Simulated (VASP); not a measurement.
# Gd3PbC (Pm-3m) in VASP: notebook, part 2 of 2

VASP 6.6.1.

**3. Single point, RPBE, collinear spin, ferromagnetic start**

The input, INCAR:

```
SYSTEM = Gd3PbC
ALGO = Normal ; EDIFF = 1E-6
ENCUT = 520 ; GGA = RP
ISIF = 2 ; ISMEAR = -1
ISPIN = 2 ; LASPH = .TRUE.
LCHARG = .FALSE. ; LMAXMIX = 6
LORBIT = 11 ; LREAL = .FALSE.
LWAVE = .FALSE. ; MAGMOM = 9.1 9.1 9.1 0 0
NBANDS = 48 ; NELM = 150
PREC = Accurate ; SIGMA = 0.1
```

The input, KPOINTS:

```
k-points
0
G
  5 5 5
  0 0 0
```

The input, POSCAR:

```
Gd3PbC
1.0
    5.7887330000      0.0000000000      0.0000000000
    0.0000000000      5.7887330000      0.0000000000
    0.0000000000      0.0000000000      5.7887330000
Gd Pb C
3 1 1
Direct
    0.0000000000      0.5000000000      0.5000000000
    0.5000000000      0.5000000000      0.0000000000
    0.5000000000      0.0000000000      0.5000000000
    0.5000000000      0.5000000000      0.5000000000
    0.0000000000      0.0000000000      0.0000000000
```

Potentials or basis: VASP PAW PBE potentials, release 64 (Gd, Pb_d, C).

The run is started by

```bash
$ cat potpaw_PBE.64/Gd/POTCAR potpaw_PBE.64/Pb_d/POTCAR potpaw_PBE.64/C/POTCAR > POTCAR
$ mpirun -np 1 vasp_std > vasp.out
```

OUTCAR:

```text
SYSTEM = Gd3PbC
   EDIFF = 1E-6
   ENCUT = 520
   GGA = RP
   ISIF = 2
   ISMEAR = -1
   ISPIN = 2
   LASPH = .TRUE.
   LORBIT = 11
   LREAL = .FALSE.
   NELM = 150
   PREC = Accurate

 ion  position               nearest neighbor table
   1  0.000  0.500  0.500-   4 2.89   4 2.89
   2  0.500  0.500  0.000-   4 2.89   4 2.89
   3  0.500  0.000  0.500-   4 2.89   4 2.89
   4  0.500  0.500  0.500-   1 2.89   2 2.89   3 2.89   2 2.89   3 2.89   1 2.89
   5  0.000  0.000  0.000-

  LATTYP: Found a simple cubic cell.
 ALAT       =     5.7887330000

  Lattice vectors:

 A1 = (   5.7887330000,   0.0000000000,   0.0000000000)
 A2 = (   0.0000000000,   5.7887330000,   0.0000000000)
 A3 = (   0.0000000000,   0.0000000000,   5.7887330000)

Analysis of symmetry for initial positions (statically):
=====================================================================
 Subroutine PRICEL returns:
 Original cell was already a primitive cell.

 Routine SETGRP: Setting up the symmetry group for a
 simple cubic supercell.

 Subroutine GETGRP returns: Found 48 space group operations
 (whereof 48 operations were pure point group operations)
 out of a pool of 48 trial point group operations.

The static configuration has the point symmetry O_h .

Analysis of symmetry for dynamics (positions and initial velocities):
=====================================================================
 Subroutine PRICEL returns:
 Original cell was already a primitive cell.

 Routine SETGRP: Setting up the symmetry group for a
 simple cubic supercell.

 Subroutine GETGRP returns: Found 48 space group operations
 (whereof 48 operations were pure point group operations)
 out of a pool of 48 trial point group operations.

The dynamic configuration has the point symmetry O_h .

Analysis of structural, dynamic, and magnetic symmetry:
=====================================================================
 Subroutine PRICEL returns:
 Original cell was already a primitive cell.

 Routine SETGRP: Setting up the symmetry group for a
 simple cubic supercell.

 Subroutine GETGRP returns: Found 48 space group operations
 (whereof 48 operations were pure point group operations)
 out of a pool of 48 trial point group operations.

The overall configuration has the point symmetry O_h .

 Subroutine INISYM returns: Found 48 space group operations
 (whereof 48 operations are pure point group operations),
 and found     1 'primitive' translations

----------------------------------------------------------------------------------------

                                     Primitive cell

  volume of cell :     193.9771

  direct lattice vectors                    reciprocal lattice vectors
     5.788733000  0.000000000  0.000000000     0.172749374  0.000000000  0.000000000
     0.000000000  5.788733000  0.000000000     0.000000000  0.172749374  0.000000000
     0.000000000  0.000000000  5.788733000     0.000000000  0.000000000  0.172749374

  length of vectors
     5.788733000  5.788733000  5.788733000     0.172749374  0.172749374  0.172749374

  position of ions in fractional coordinates (direct lattice)
     0.000000000  0.500000000  0.500000000
     0.500000000  0.500000000  0.000000000
     0.500000000  0.000000000  0.500000000
     0.500000000  0.500000000  0.500000000
[... 70 lines left out ...]
   IBRION =     -1    ionic relax: 0-MD 1-quasi-New 2-CG
   NFREE  =      0    steps in history (QN), initial steepest desc. (CG)
   ISIF   =      2    stress and relaxation
   ISYM   =      2    0-nonsym 1-usesym 2-fastsym
   POTIM  = 0.5000    time-step for ionic-motion
   TEBEG  =    0.0;   TEEND  =   0.0 temperature during run
   PSTRESS=    0.0 pullay stress
   NELECT =      72.0000    total number of electrons
   NUPDOWN=      -1.0000    fix difference up-down
   EMIN   =  10.00;   EMAX   =-10.00  energy-range for DOS
   EFERMI =   0.00;   METHOD = LEGACY
   ISMEAR =    -1;   SIGMA  =   0.10  broadening in eV -4-tet -1-fermi 0-gaus
   EFERMI_NEDOS =   21; number of points for ismear=-14 and -15
   IALGO  =     38    algorithm
   IMIX   =      4    mixing-type and parameters
     AMIX     =   0.40;   BMIX     =  1.00
     AMIX_MAG =   1.60;   BMIX_MAG =  1.00
  volume/ion in A,a.u.               =      38.80       261.80
  Fermi-wavevector in a.u.,A,eV,Ry     =   1.176528  2.223315 18.833420  1.384217
  Thomas-Fermi vector in A             =   2.312890
   LORBIT       =     11    0 simple, 1 ext, 2 COOP (PROOUT), +10 PAW based schemes
   GGA     = RP    functional components
   LHFCALC =     F    Hartree Fock is set to
   AEXX    =    0.0000 exact exchange contribution
   IVDW    =     0    specifies the selected vdW correction
   LEPSILON=     F    determine dielectric tensor
   LRPA    =     F    only Hartree local field effects (RPA)
 spin polarized calculation
  energy-cutoff  :      520.00
  volume of cell :      193.98
 maximum number of plane-waves:      5238
 NGX is ok and might be reduce to    48
   NGX = 21   NGY = 21   NGZ = 21

 number of electron      72.0000035 magnetization      20.9767330

 Free energy of the ion-electron system (eV)
  ---------------------------------------------------
  ext. energy  EPLUGINS =         0.00000000
  ---------------------------------------------------
  free energy    TOTEN  =       -39.29064931 eV

  energy without entropy =      -38.95934899  energy(sigma->0) =      -39.12499915

 E-fermi :   2.0746     XC(G=0):  -8.2925

 val. band max:        2.0342250149   @ k =   0.4000   0.0000   0.0000
 cond. band min:       2.0836096527   @ k =   0.2000   0.2000   0.2000
 fundamental gap:      0.0493846378
 Fermi energy:         2.0746310838

 spin component 1

 k-point     1 :       0.0000    0.0000    0.0000
  band No.  band energies     occupation
      1     -43.7202      1.00000
      2     -43.7089      1.00000
      3     -43.7089      1.00000
      4     -21.2542      1.00000
      5     -21.2542      1.00000
      6     -21.2542      1.00000
[... 499 lines left out ...]
     47       2.4466      0.02366
     48       2.7436      0.00124
 Fermi energy:         2.0746310838

 spin component 2

 k-point     1 :       0.0000    0.0000    0.0000
  band No.  band energies     occupation
      1     -40.5286      1.00000
      2     -40.5134      1.00000
      3     -40.5134      1.00000
      4     -18.9906      1.00000
      5     -18.9906      1.00000
      6     -18.9906      1.00000
[... 499 lines left out ...]
     47       3.2148      0.00001
     48       3.8016      0.00000

------------------------ aborting loop because EDIFF is reached ----------------------------------------

  FORCE on cell =-STRESS in cart. coord.  units (eV):
  Direction    XX          YY          ZZ          XY          YZ          ZX
  --------------------------------------------------------------------------------------
  -------------------------------------------------------------------------------------
  Total        2.2181993      2.2181993      2.2181993      0.0000000     -0.0000000      0.0000000
  in kB       18.3214820     18.3214820     18.3214820      0.0000000     -0.0000000      0.0000000
  external PRESSURE =      18.3214820 kB  Pullay stress =       0.0000000 kB

 VOLUME and BASIS-vectors are now :
 -----------------------------------------------------------------------------
  energy-cutoff  :      520.00
  volume of cell :      193.98
      direct lattice vectors                 reciprocal lattice vectors
     5.788733000  0.000000000  0.000000000     0.172749374  0.000000000  0.000000000
     0.000000000  5.788733000  0.000000000     0.000000000  0.172749374  0.000000000
     0.000000000  0.000000000  5.788733000     0.000000000  0.000000000  0.172749374

 POSITION                                       TOTAL-FORCE (eV/Angst)
 -----------------------------------------------------------------------------------
      0.00000      2.89437      2.89437         0.000000      0.000000      0.000000
      2.89437      2.89437      0.00000         0.000000      0.000000      0.000000
      2.89437      0.00000      2.89437         0.000000      0.000000      0.000000
      2.89437      2.89437      2.89437         0.000000      0.000000      0.000000
      0.00000      0.00000      0.00000         0.000000      0.000000      0.000000
 -----------------------------------------------------------------------------------
    total drift:                                0.000000     -0.000000     -0.000000

  FREE ENERGIE OF THE ION-ELECTRON SYSTEM (eV)
  ---------------------------------------------------
  free  energy   TOTEN  =       -39.2906493124 eV

  energy  without entropy=      -38.9593489894  energy(sigma->0) =      -39.12499915

 total charge

# of ion       s       p       d       f       tot
--------------------------------------------------
    1        2.039   5.609   0.444   7.131  15.223
    2        2.039   5.609   0.444   7.131  15.223
    3        2.039   5.609   0.444   7.131  15.223
    4        1.288   1.470   9.771   0.000  12.529
    5        1.005   0.989   0.000   0.000   1.994
--------------------------------------------------
tot          8.411  19.285  11.103  21.393  60.192

 magnetization (x)

# of ion       s       p       d       f       tot
--------------------------------------------------
    1        0.004  -0.078   0.176   6.669   6.771
    2        0.004  -0.078   0.176   6.669   6.771
    3        0.004  -0.078   0.176   6.669   6.771
    4       -0.012  -0.069   0.023   0.000  -0.058
    5       -0.015  -0.510   0.000   0.000  -0.525
--------------------------------------------------
tot         -0.014  -0.814   0.551  20.008  19.731
```

Wall time 18 min (1 thread of Intel Xeon Platinum 8488C (Sapphire Rapids), shared host); peak memory 0.5 GiB.

What came out:

* Free energy: -39.2906 eV
* Pressure: 1.8 GPa
* Net moment: 20.98 μB per cell
* Site moments: Gd +6.77; Pb -0.06; C -0.53 μB
* Valence electrons inside the program's atomic spheres: Gd 15.22; Pb 12.53; C 1.99

Caveat: the highest band isn't always empty, so the run may have too few bands; the PAW data sets were made with another functional, which shifts forces and pressure a little; spin-orbit coupling is left out, which moves the levels of the heavy elements; semilocal functionals describe open f shells poorly, which spoils levels, moments and volumes.

**4. Single point, PBEsol, collinear spin, ferromagnetic start**

The input, INCAR:

```
SYSTEM = Gd3PbC
PREC = Accurate ; ENCUT = 520
EDIFF = 1E-7 ; ISMEAR = -1
SIGMA = 0.1 ; LREAL = .FALSE.
LASPH = .TRUE. ; NELM = 150
ALGO = Normal ; ISIF = 2
LWAVE = .FALSE. ; LCHARG = .FALSE.
ISPIN = 2 ; MAGMOM = 9.1 9.1 9.1 0 0
LORBIT = 11 ; LMAXMIX = 6
GGA = PS ; NBANDS = 48
```

The input, KPOINTS:

```
regular mesh
0
G
  5 5 5
  0 0 0
```

POSCAR is that of step 3.

Potentials or basis: VASP PAW PBE potentials, release 64 (Gd, Pb_d, C).

The run is started by

```bash
$ cat potpaw_PBE.64/Gd/POTCAR potpaw_PBE.64/Pb_d/POTCAR potpaw_PBE.64/C/POTCAR > POTCAR
$ mpirun -np 1 vasp_std > vasp.out
```

OUTCAR:

```text
SYSTEM = Gd3PbC
   PREC = Accurate
   ENCUT = 520
   EDIFF = 1E-7
   ISMEAR = -1
   LREAL = .FALSE.
   LASPH = .TRUE.
   NELM = 150
   ISIF = 2
   ISPIN = 2
   LORBIT = 11
   GGA = PS

 ion  position               nearest neighbor table
   1  0.000  0.500  0.500-   4 2.89   4 2.89
   2  0.500  0.500  0.000-   4 2.89   4 2.89
   3  0.500  0.000  0.500-   4 2.89   4 2.89
   4  0.500  0.500  0.500-   1 2.89   2 2.89   3 2.89   2 2.89   3 2.89   1 2.89
   5  0.000  0.000  0.000-

  LATTYP: Found a simple cubic cell.
 ALAT       =     5.7887330000

  Lattice vectors:

[... 1235 lines left out ...]
 -----------------------------------------------------------------------------------
      0.00000      2.89437      2.89437         0.000000      0.000000      0.000000
      2.89437      2.89437      0.00000         0.000000      0.000000      0.000000
      2.89437      0.00000      2.89437         0.000000      0.000000      0.000000
      2.89437      2.89437      2.89437         0.000000      0.000000      0.000000
      0.00000      0.00000      0.00000         0.000000      0.000000      0.000000
 -----------------------------------------------------------------------------------
    total drift:                                0.000000      0.000000     -0.000000

  FREE ENERGIE OF THE ION-ELECTRON SYSTEM (eV)
  ---------------------------------------------------
  free  energy   TOTEN  =       -41.9702756701 eV

  energy  without entropy=      -41.6341876358  energy(sigma->0) =      -41.80223165

 total charge

# of ion       s       p       d       f       tot
--------------------------------------------------
    1        2.037   5.579   0.439   7.136  15.191
    2        2.037   5.579   0.439   7.136  15.191
    3        2.037   5.579   0.439   7.136  15.191
    4        1.280   1.455   9.769   0.000  12.504
    5        0.992   0.973   0.000   0.000   1.965
--------------------------------------------------
tot          8.384  19.165  11.086  21.407  60.042

 magnetization (x)

# of ion       s       p       d       f       tot
--------------------------------------------------
    1        0.005  -0.066   0.163   6.659   6.761
    2        0.005  -0.066   0.163   6.659   6.761
    3        0.005  -0.066   0.163   6.659   6.761
    4       -0.012  -0.055   0.021   0.000  -0.046
    5       -0.015  -0.435   0.000   0.000  -0.450
--------------------------------------------------
tot         -0.011  -0.687   0.511  19.976  19.788
```

Wall time 30 min (1 thread of Intel Xeon Platinum 8259CL at 2.50GHz (Skylake/Cascade Lake), shared host); peak memory 0.51 GiB.

Results:

```
Free energy                                           : -41.9703 eV
Pressure                                              : -1.0 GPa
Net moment                                            : 20.92 μB per cell
Site moments                                          : Gd +6.76; Pb -0.05; C -0.45 μB
Valence electrons inside the program's atomic spheres : Gd 15.19; Pb 12.50; C 1.97
```

Levels at points of the mesh, in eV from the Fermi level:
Spin up:
| k point | band 43 | band 44 | band 45 | band 46 | band 47 | band 48 |
| --- | --- | --- | --- | --- | --- | --- |
| (0.00, 0.00, 0.00) | -0.70 | -0.70 | -0.50 | -0.50 | -0.40 | -0.40 |
Spin down:
| k point | band 22 | band 23 | band 24 | band 25 | band 26 | band 27 | band 28 | band 29 |
| --- | --- | --- | --- | --- | --- | --- | --- | --- |
| (0.00, 0.00, 0.00) | -0.80 | -0.80 | -0.14 | -0.14 | -0.14 | 0.30 | 0.33 | 0.33 |

Caveat: the highest band isn't always empty, so the run may have too few bands; the PAW data sets were made with another functional, which shifts forces and pressure a little; spin-orbit coupling is left out, which moves the levels of the heavy elements; semilocal functionals describe open f shells poorly, which spoils levels, moments and volumes. The state reached can hang on the start; a lower one may exist.

**5. The runs side by side**

| level | pressure (GPa) | moment (μB) |
| --- | --- | --- |
| revPBE | 1.6 | 20.97 |
| RPBE | 1.8 | 20.98 |
| PBEsol | -1.0 | 20.92 |

Alike in all rows: task single point; potentials or basis VASP PAW PBE potentials, release 64 (Gd, Pb_d, C); spin collinear, ferromagnetic start; cell as given; k mesh 5 × 5 × 5; cutoff (eV) 520; smearing fermi-dirac 0.1 eV.

The pressure there spans -1.0 GPa (PBEsol) to 1.8 GPa (RPBE); a positive pressure means that this level wants a larger cell, a negative one a smaller.

Caveats: the highest band isn't always empty, so the run may have too few bands; the PAW data sets were made with another functional, which shifts forces and pressure a little; spin-orbit coupling is left out, which moves the levels of the heavy elements; semilocal functionals describe open f shells poorly, which spoils levels, moments and volumes.

Total energies depend on the potentials used, so only differences within one code and one set of settings carry meaning.

A second look at the settings:

The output of the VASP runs behind these results holds a warning:

```
Your highest band is occupied at some k-points! Unless you are
performing a calculation for an insulator or semiconductor, without
unoccupied bands, you have included TOO FEW BANDS!! Please increase
the parameter NBANDS in file INCAR to ensure that the highest band
is unoccupied at all k-points. It is always recommended to include
a few unoccupied bands to accelerate the convergence of
molecular-dynamics runs (even for insulators or semiconductors),
since the presence of unoccupied bands improves wavefunction
prediction and helps to suppress 'band-crossings'.
```

With so few bands the highest one wasn't always empty. A run without an empty band can't tell whether further states should be occupied, and if they should, its results are off.

The runs in the next table were repeated with the change shown and all else as before. The warning no longer appears.

| run | change | quantity | first run | second run |
| --- | --- | --- | --- | --- |
| step 3: Gd3PbC, RPBE, 5×5×5 mesh | NBANDS 48 → 68 | energy per atom, σ → 0 (eV) | -7.8250 | -7.8282 |
| step 4: Gd3PbC, PBEsol, 5×5×5 mesh | NBANDS 48 → 68 | energy per atom, σ → 0 (eV) | -8.3604 | -8.3633 |
| Gd3PbC, revPBE, 5×5×5 mesh; its input isn't in this part, but step 5 uses its results | NBANDS 48 → 68 | size of the cell's net moment (μB) | 20.97 | 21.03 |

As far as this setting goes, the second runs' values are the better ones. The other settings and the input cells are as before, and weren't tested. What the text above works out from the first values needs another look.

All runs used VASP 6.6.1, the later ones in a build with local bug fixes that don't change this comparison. The second runs took 12 min to 17 min each on one core of an Intel Xeon, on a shared host.
